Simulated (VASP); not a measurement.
The system is Ir.

```
Ir
1.0
     2.71486    0.00000    0.00000
    -1.35743    2.35114    0.00000
     0.00000    0.00000    8.86674
Ir
4
Direct
  0.00000 0.00000 0.00000
  0.00000 0.00000 0.50000
  0.33333 0.66667 0.25000
  0.66667 0.33333 0.75000
```

This isn't the form of Ir at room conditions, which is fcc.

```yaml
Program: VASP 6.6.1
Task: relaxation of cell and atoms
Functional: revPBE
Potentials_or_basis: VASP PAW PBE potentials, release 64 (Ir)
Cutoff: 600 eV
k_mesh: 13 × 13 × 4
Occupations: fermi-dirac, width 0.1 eV
Spin: no spin polarisation
```

At the start: pressure 13.7 GPa; volume 14.15 Å³/atom.

Problem. How do energy, volume and symmetry change on relaxing?

Solution. Over 4 steps the energy falls by 22.1 meV/atom and the volume is 14.69 Å³/atom (+3.8 %); space group P6_3/mmc (No. 194, to 0.1 Å) before and after.

Step by step:
```
step  energy change (eV)  largest force (eV/Å)  pressure (GPa)  volume (Å³)
   1              0.0000                0.0000           13.71        56.60
   2              0.8522                0.0000          -31.25        67.11
   3             -0.0879                0.0000           -0.73        58.88
   4             -0.0883                0.0000           -0.05        58.75
```

Final structure:
```
Ir
1.0
     2.74875    0.00000    0.00000
    -1.37438    2.38049    0.00000
     0.00000    0.00000    8.97920
Ir
4
Direct
  0.00000 0.00000 0.00000
  0.00000 0.00000 0.50000
  0.33333 0.66667 0.25000
  0.66667 0.33333 0.75000
```

Caveat: the highest band isn't always empty, so the run may have too few bands; the PAW data sets were made with another functional, which shifts forces and pressure a little.

Cost: the revPBE cell relaxation behind this (4 atoms in its input) took 3.3 min on one MPI rank of Intel Xeon Platinum 8375C (Ice Lake). Command: `mpirun -np 1 vasp_std > vasp.out`. The host was shared, so the time is rough.

Follow-up:

The output of the VASP run above holds a warning:

```
Your highest band is occupied at some k-points! Unless you are
performing a calculation for an insulator or semiconductor, without
unoccupied bands, you have included TOO FEW BANDS!! Please increase
the parameter NBANDS in file INCAR to ensure that the highest band
is unoccupied at all k-points. It is always recommended to include
a few unoccupied bands to accelerate the convergence of
molecular-dynamics runs (even for insulators or semiconductors),
since the presence of unoccupied bands improves wavefunction
prediction and helps to suppress 'band-crossings'.
```

With 22 bands the highest one wasn't always empty. A run without an empty band can't tell whether further states should be occupied, and if they should, its results are off.

The run was repeated with this line in the INCAR, all else as before:

```
NBANDS = 31
```

The warning no longer appears.

|  | first run | second run |
| --- | --- | --- |
| relaxed volume per atom (Å³) | 14.69 | 14.69 |
| relaxed length of the first cell vector (Å) | 2.749 | 2.749 |
| relaxed length of the third cell vector (Å) | 8.979 | 8.979 |

Here the values hardly move, which could only be known by checking.

Both runs used VASP 6.6.1, the later one in a build with local bug fixes. The second took 154 s on one core of an Intel Xeon 6975P-C, on a shared host.
